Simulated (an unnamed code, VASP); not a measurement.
## Te: VASP beside the unnamed code

File INCAR:

```
SYSTEM = Te
  PREC = Accurate
  ENCUT = 600
  EDIFF = 1E-6
  ISMEAR = 0
  SIGMA = 0.1
  LREAL = .FALSE.
  LASPH = .TRUE.
  NELM = 60
  ALGO = Normal
  ISIF = 3
  LWAVE = .FALSE.
  LCHARG = .FALSE.
  GGA = PE
  IBRION = 2
  NSW = 90
  EDIFFG = -0.04
```

File KPOINTS:

```
Automatic mesh
0
G
  4 4 4
  0 0 0
```

Contents of POSCAR:

```
Te
1.0
    5.0197709700      0.0000000000      0.0000000000
    0.0000000000      6.6187621400      0.0000000000
    0.0000000000      0.0000000000      3.9475309000
Te
4
Direct
    0.0000000000      0.2894311200      0.4093574600
    0.0000000000      0.7105688800      0.4093574600
    0.5000000000      0.2105688800      0.5906425400
    0.5000000000      0.7894311200      0.5906425400
```

Input for the unnamed code:

```yaml
crystal:
  lattice:
    - [5.01977097, 0.0, 0.0]
    - [0.0, 6.61876214, 0.0]
    - [0.0, 0.0, 3.9475309]
  atoms:
    - { symbol: Te, position: [0.0, 0.28943112, 0.40935746] }
    - { symbol: Te, position: [0.0, 0.71056888, 0.40935746] }
    - { symbol: Te, position: [0.5, 0.21056888, 0.59064254] }
    - { symbol: Te, position: [0.5, 0.78943112, 0.59064254] }
basis:
  ecutwfc: 420
kpoints:
  mp_grid: { grid: [4, 4, 4] }
hamiltonian:
  xc: pbe
scf:
  occupations: { method: gaussian, width: 0.1 }
  lower_state_search: "off"
output:
  forces: true
  stress: true
  eigenvalues: true
relax:
  adjacent_minimum: "off"
  f_tol: 0.04
  max_steps: 70
  cell: { stress_tol: 0.4 }
```

Alike in both runs: task relaxation of cell and atoms; functional PBE; k mesh 4 × 4 × 4; occupations gaussian, width 0.1 eV; no spin polarisation.

```csv
,VASP,unnamed code
version,VASP 6.6.1,unnamed code
potentials or method,"VASP PAW PBE potentials, release 64 (Te), cutoff 600 eV","scalar-relativistic, plane waves, PAW"
valence electrons in the cell,24,64
```

VASP gave:

- gap on the k mesh at the Fermi level, each at its own relaxed structure (eV): none
- relaxed volume (Å³/atom): 32.79
- relaxed length of the cell vector where the two differ most in proportion (Å): 3.296

Question: What did the unnamed code give for the same quantities?

Answer: gap on the k mesh at the Fermi level, each at its own relaxed structure (eV): none; relaxed volume (Å³/atom): 36.13; relaxed length of the cell vector where the two differ most in proportion (Å): 4.295.

A gap of «none» marks a metal or a gap that the smearing closes. One of these differences is far larger than is usual between the two programs; its cause wasn't traced. VASP's potentials hold 24 valence electrons a cell and the unnamed code's 64, so a difference there can come from the potentials and not from the codes.

The k mesh is coarse, so the values compare programs but aren't converged. Neither program's run includes spin-orbit coupling. Noted on VASP's run: too few bands were computed for a metal, which may touch its energy and stress.

How long it took:

|  | VASP | unnamed code |
| --- | --- | --- |
| wall time | not given | 194 s |
| run on | 1 core | 1 thread |
| processor | AMD EPYC 9R45 (Zen 5) | Intel Xeon at 2.5 GHz (Skylake/Cascade Lake) |
| launch command | `mpirun -np 1 vasp_std > vasp.out` | `dft run input.yaml --threads 1 --pin off --max-ram 2560MiB --backend cpu --events-out ev --progress --plain --runs-dir out` |

Each time is that of a single run on a shared host, so it is rough. The unnamed code's time covers its whole relaxation, of 12 steps. The unnamed code was a development build. These times show the scale of the cost.

Refining the calculation:

There is a warning in the output of the VASP run above:

```
Your highest band is occupied at some k-points! Unless you are
performing a calculation for an insulator or semiconductor, without
unoccupied bands, you have included TOO FEW BANDS!! Please increase
the parameter NBANDS in file INCAR to ensure that the highest band
is unoccupied at all k-points. It is always recommended to include
a few unoccupied bands to accelerate the convergence of
molecular-dynamics runs (even for insulators or semiconductors),
since the presence of unoccupied bands improves wavefunction
prediction and helps to suppress 'band-crossings'.
```

With 16 bands the highest one wasn't always empty. A run without an empty band can't tell whether further states should be occupied, and if they should, its results are off.

The run was repeated with this line in the INCAR, and nothing else changed:

```
NBANDS = 23
```

The warning no longer appears.

|  | first run | second run |
| --- | --- | --- |
| relaxed volume per atom (Å³) | 32.79 | 32.74 |
| relaxed length of the third cell vector (Å) | 3.296 | 3.290 |

Here the values hardly move, which could only be known by checking.

Both runs used VASP 6.6.1, the later one in a build with local bug fixes.
